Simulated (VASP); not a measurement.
Crystal: K3TaO3.

```
CELL_PARAMETERS angstrom
6.35446 0.00000 0.00000
-3.17723 5.50312 0.00000
0.00000 0.00000 5.12846
ATOMIC_POSITIONS crystal
K 0.50000 0.00000 0.50000
K 0.00000 0.50000 0.50000
K 0.50000 0.50000 0.50000
Ta 0.00000 0.00000 0.50000
O 0.50000 0.00000 0.00000
O 0.00000 0.50000 0.00000
O 0.50000 0.50000 0.00000
```

The cell was generated, and may not be a known phase.

* Program: VASP 6.6.1
* Task: relaxation of cell and atoms
* Functional: PBE
* Potentials or basis: VASP PAW PBE potentials, release 64 (K_sv, Ta_sv_GW, O)
* Cutoff: 700 eV
* k mesh: 2 × 2 × 3
* Occupations: gaussian, width 0.15 eV
* Spin: no spin polarisation

At the start: pressure 0.2 GPa; volume 25.62 Å³/atom.

Q: How do energy, volume and symmetry change on relaxing?

A: Over 15 steps the energy falls by 243.5 meV/atom and the volume is 35.97 Å³/atom (+40.4 %); space group P6/mmm (No. 191, to 0.1 Å) before and after.

Step by step:
| step | energy change (eV) | largest force (eV/Å) | pressure (GPa) | volume (Å³) |
| --- | --- | --- | --- | --- |
| 1 | 0.0000 | 0.0000 | 0.23 | 179.34 |
| 2 | -0.8045 | 0.0000 | 1.88 | 179.55 |
| 3 | -1.0435 | 0.0000 | 2.71 | 178.55 |
| 4 | 0.9191 | 0.0000 | 13.60 | 173.15 |
| 5 | -1.0716 | 0.0000 | 2.75 | 178.29 |
| 6 | -0.8384 | 0.0000 | 6.13 | 176.22 |
| 7 | -1.0993 | 0.0000 | 3.00 | 177.92 |
| 8 | -1.0659 | 0.0000 | 4.22 | 177.18 |
| 9 | -1.1029 | 0.0000 | 3.38 | 177.65 |
| 10 | -1.4006 | 0.0000 | 1.96 | 195.57 |
| 11 | -1.6702 | 0.0000 | 0.22 | 233.31 |
| 12 | -1.6914 | 0.0000 | -0.20 | 247.40 |
| 13 | -1.6917 | 0.0000 | -0.27 | 250.19 |
| 14 | -1.6983 | 0.0000 | 0.22 | 252.85 |
| 15 | -1.7047 | 0.0000 | 0.00 | 251.82 |

Final structure:
```xyz
7
Lattice="8.0884 0.0000 0.0000 -4.0442 7.0048 0.0000 0.0000 0.0000 4.4447" Properties=species:S:1:pos:R:3 pbc="T T T"
K     4.0442    0.0000    2.2223
K    -2.0221    3.5024    2.2223
K     2.0221    3.5024    2.2223
Ta    0.0000    0.0000    2.2223
O     4.0442    0.0000    0.0000
O    -2.0221    3.5024    0.0000
O     2.0221    3.5024    0.0000
```

Caveat: the k points lie up to 0.47 Å⁻¹ apart in the final cell; the volume moved by over 15 % at a fixed basis, so the end points are rough; the highest band isn't always empty, so the run may have too few bands.

Run time: the PBE cell relaxation behind this (7 atoms in its input) took 23 min of wall time on one MPI rank of Intel Xeon Platinum 8259CL (Skylake/Cascade Lake). Command: `mpirun -np 1 vasp_std > vasp.out`. The host was shared, so the time is rough.

Follow-up:

There is a warning in the output of the VASP run above:

```
Your highest band is occupied at some k-points! Unless you are
performing a calculation for an insulator or semiconductor, without
unoccupied bands, you have included TOO FEW BANDS!! Please increase
the parameter NBANDS in file INCAR to ensure that the highest band
is unoccupied at all k-points. It is always recommended to include
a few unoccupied bands to accelerate the convergence of
molecular-dynamics runs (even for insulators or semiconductors),
since the presence of unoccupied bands improves wavefunction
prediction and helps to suppress 'band-crossings'.
```

With 34 bands the highest one wasn't always empty. A run without an empty band can't tell whether further states should be occupied, and if they should, its results are off.

The run was repeated with this line in the INCAR, all else as before:

```
NBANDS = 48
```

The warning no longer appears.

|  | first run | second run |
| --- | --- | --- |
| relaxed volume per atom (Å³) | 35.97 | 35.96 |
| relaxed length of the first cell vector (Å) | 8.088 | 8.087 |
| relaxed length of the third cell vector (Å) | 4.445 | 4.444 |

Here the values hardly move, which could only be known by checking.

Both runs used VASP 6.6.1, the later one in a build with local bug fixes. The second took 29 min on one core of an Intel Xeon Platinum 8259CL, on a shared host.
